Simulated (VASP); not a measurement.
# NaF (I4/mmm) in VASP: a series of runs, part 2 of 2

VASP 6.6.1. The steps go on from the part before.

### 3 Single point, r2SCAN (uniaxial x strain -5.6%)

The input, POSCAR:

```
NaF
1.0
    0.0000000000      2.2972417802      2.2972417802
    2.1685962405      0.0000000000      2.2972417802
    2.1685962405      2.2972417802      0.0000000000
Na F
1 1
Direct
    0.0000000000      0.0000000000      0.0000000000
    0.5000000000      0.5000000000      0.5000000000
```

The input, INCAR.step1:

```
SYSTEM = NaF
ALGO     = Normal         ! electronic algorithm
EDIFF    = 1E-5           ! SCF threshold, eV
ENCUT    = 970            ! plane-wave cutoff, eV
GGA      = PE             ! functional
GGA_COMPAT= .False.      
ISMEAR   = 0              ! smearing method
LASPH    = .True.         ! aspherical terms in the spheres
LCHARG   = .False.        ! write CHGCAR
LREAL    = .False.        ! projectors in reciprocal space
LWAVE    = .True.         ! write WAVECAR
NBANDS   = 15             ! bands
NELM     = 120            ! most SCF steps
PREC     = Accurate       ! precision mode
SIGMA    = 0.01           ! smearing width, eV
```

The input, INCAR.step2:

```
SYSTEM = NaF
ALGO     = Normal         ! electronic algorithm
EDIFF    = 1E-6           ! SCF threshold, eV
ENCUT    = 970            ! plane-wave cutoff, eV
GGA_COMPAT= .False.      
ISIF     = 2              ! what is computed and relaxed
ISMEAR   = 0              ! smearing method
ISTART   = 1            
LASPH    = .True.         ! aspherical terms in the spheres
LCHARG   = .False.        ! write CHGCAR
LMIXTAU  = .True.       
LREAL    = .False.        ! projectors in reciprocal space
LWAVE    = .False.        ! write WAVECAR
METAGGA  = R2SCAN         ! meta-GGA
NBANDS   = 15             ! bands
NELM     = 120            ! most SCF steps
PREC     = Accurate       ! precision mode
SIGMA    = 0.01           ! smearing width, eV
```

The input, KPOINTS:

```
k-points
0
Gamma
  10 10 10
  0 0 0
```

Potentials or basis: VASP PAW PBE potentials, release 64 (Na_sv, F).

Started as:

```console
$ cat potpaw_PBE.64/Na_sv/POTCAR potpaw_PBE.64/F/POTCAR > POTCAR
$ cp INCAR.step1 INCAR
$ mpirun -np 1 vasp_std > vasp.out
$ cp INCAR.step2 INCAR
$ mpirun -np 1 vasp_std > vasp.out
```

OUTCAR:

```text
SYSTEM = NaF
   EDIFF = 1E-6
   ENCUT = 970
   ISIF = 2
   ISMEAR = 0
   ISTART = 1
   LASPH = .True.
   LREAL = .False.
   METAGGA = R2SCAN
   NELM = 120
   PREC = Accurate

 ion  position               nearest neighbor table
   1  0.000  0.000  0.000-
   2  0.500  0.500  0.500-

  LATTYP: Found a body centered tetragonal cell.
 ALAT       =     3.2487904816
 C/A-ratio  =     1.3350176029

  Lattice vectors:

 A1 = (  -2.1685962405,   0.0000000000,  -2.2972417802)
 A2 = (  -2.1685962405,   0.0000000000,   2.2972417802)
 A3 = (   2.1685962405,   2.2972417802,   0.0000000000)

Analysis of symmetry for initial positions (statically):
=====================================================================
 Subroutine PRICEL returns:
 Original cell was already a primitive cell.

 Routine SETGRP: Setting up the symmetry group for a
 body centered tetragonal supercell.

 Subroutine GETGRP returns: Found 16 space group operations
 (whereof 16 operations were pure point group operations)
 out of a pool of 16 trial point group operations.

[... 175 lines left out ...]
      4     -21.1478      2.00000
      5     -21.1342      2.00000
      6      -1.9344      2.00000
      7      -1.9344      2.00000
      8      -1.9214      2.00000
      9       5.6803      0.00000
     10      18.6729      0.00000
     11      18.6729      0.00000
     12      19.0798      0.00000
     13      21.4233      0.00000
     14      23.6011      0.00000
[... 401 lines left out ...]
      2     -22.3552      2.00000
      3     -21.2092      2.00000
      4     -21.1862      2.00000
      5     -21.0291      2.00000
      6      -3.2303      2.00000
      7      -2.3360      2.00000
      8      -2.2535      2.00000
      9      10.1455      0.00000
     10      13.3250      0.00000
     11      16.7006      0.00000
     12      20.0156      0.00000
     13      20.3861      0.00000
     14      26.3369      0.00000
     15      27.7100      0.00000

 [... further k-points ...]

------------------------ aborting loop because EDIFF is reached ----------------------------------------

  FORCE on cell =-STRESS in cart. coord.  units (eV):
  Direction    XX          YY          ZZ          XY          YZ          ZX
  --------------------------------------------------------------------------------------
  -------------------------------------------------------------------------------------
  Total        1.3004966      0.1167261      0.1167261      0.0000000      0.0000000      0.0000000
  in kB       91.0327556      8.1706451      8.1706451      0.0000000      0.0000000      0.0000000
  external PRESSURE =      35.7913486 kB  Pullay stress =       0.0000000 kB

 VOLUME and BASIS-vectors are now :
 -----------------------------------------------------------------------------
  energy-cutoff  :      970.00
  volume of cell :       22.89
      direct lattice vectors                 reciprocal lattice vectors
     0.000000000  2.297241780  2.297241780    -0.230563897  0.217652319  0.217652319
     2.168596240  0.000000000  2.297241780     0.230563897 -0.217652319  0.217652319
     2.168596240  2.297241780  0.000000000     0.230563897  0.217652319 -0.217652319

 POSITION                                       TOTAL-FORCE (eV/Angst)
 -----------------------------------------------------------------------------------
      0.00000      0.00000      0.00000         0.000000      0.000000      0.000000
      2.16860      2.29724      2.29724         0.000000      0.000000     -0.000000
 -----------------------------------------------------------------------------------
    total drift:                                0.000000      0.000000      0.000000

  FREE ENERGIE OF THE ION-ELECTRON SYSTEM (eV)
  ---------------------------------------------------
  free  energy   TOTEN  =       -12.5364863795 eV

  energy  without entropy=      -12.5364863795  energy(sigma->0) =      -12.53648638
```

OSZICAR.step1:

```text
N       E                     dE             d eps       ncg     rms          rms(c)
DAV:   1     0.202010977468E+03    0.20201E+03   -0.13241E+04  3060   0.177E+03
DAV:   2    -0.279214400717E+01   -0.20480E+03   -0.18089E+03  3571   0.422E+02
DAV:   3    -0.923301587125E+01   -0.64409E+01   -0.64118E+01  4176   0.776E+01
DAV:   4    -0.937516459238E+01   -0.14215E+00   -0.14214E+00  3630   0.116E+01
DAV:   5    -0.938044814785E+01   -0.52836E-02   -0.52835E-02  4634   0.162E+00    0.549E+00
DAV:   6    -0.848766886773E+01    0.89278E+00   -0.16658E+00  3536   0.125E+01    0.174E+00
DAV:   7    -0.848169109735E+01    0.59778E-02   -0.45311E-02  3529   0.219E+00    0.109E+00
DAV:   8    -0.848360311796E+01   -0.19120E-02   -0.30613E-02  3291   0.230E+00    0.214E-01
DAV:   9    -0.848333418276E+01    0.26894E-03   -0.12350E-03  3844   0.357E-01    0.941E-02
DAV:  10    -0.848358999603E+01   -0.25581E-03   -0.56279E-04  3277   0.191E-01    0.307E-02
DAV:  11    -0.848358327727E+01    0.67188E-05   -0.10168E-05  3629   0.316E-02
   1 F= -.84835833E+01 E0= -.84835833E+01  d E =-.127862E-18
```

Run time: 3.9 min. Hardware: 1 thread of Intel Xeon Platinum 8259CL at 2.50GHz (Skylake/Cascade Lake), shared host; peak memory 0.24 GiB.

What came out:

* Free energy: -12.5365 eV
* Pressure: 3.6 GPa
* Band gap on the k mesh: 7.60 eV

Levels at points of the mesh, in eV from the valence-band top:
```csv
k point,band 5,band 6,band 7,band 8,band 9,band 10,band 11,band 12
"(0.00, 0.00, 0.00)",-19.21,-0.01,-0.01,0.00,7.60,20.59,20.59,21.00
"(0.50, 0.00, 0.00)",-18.65,-1.75,-0.34,-0.29,12.15,14.18,21.75,22.94
"(0.50, 0.50, 0.00)",-19.28,-1.45,-0.45,-0.38,14.51,14.64,15.63,22.15
"(0.00, 0.50, 0.50)",-19.31,-1.31,-0.53,-0.53,13.99,15.34,15.85,21.76
```

Caveat: the cell differs from its parent crystal (uniaxial x strain -5.6%); the cell stands under pressure; the PAW data sets were made with another functional, which shifts forces and pressure a little. A k mesh can miss the band edges.
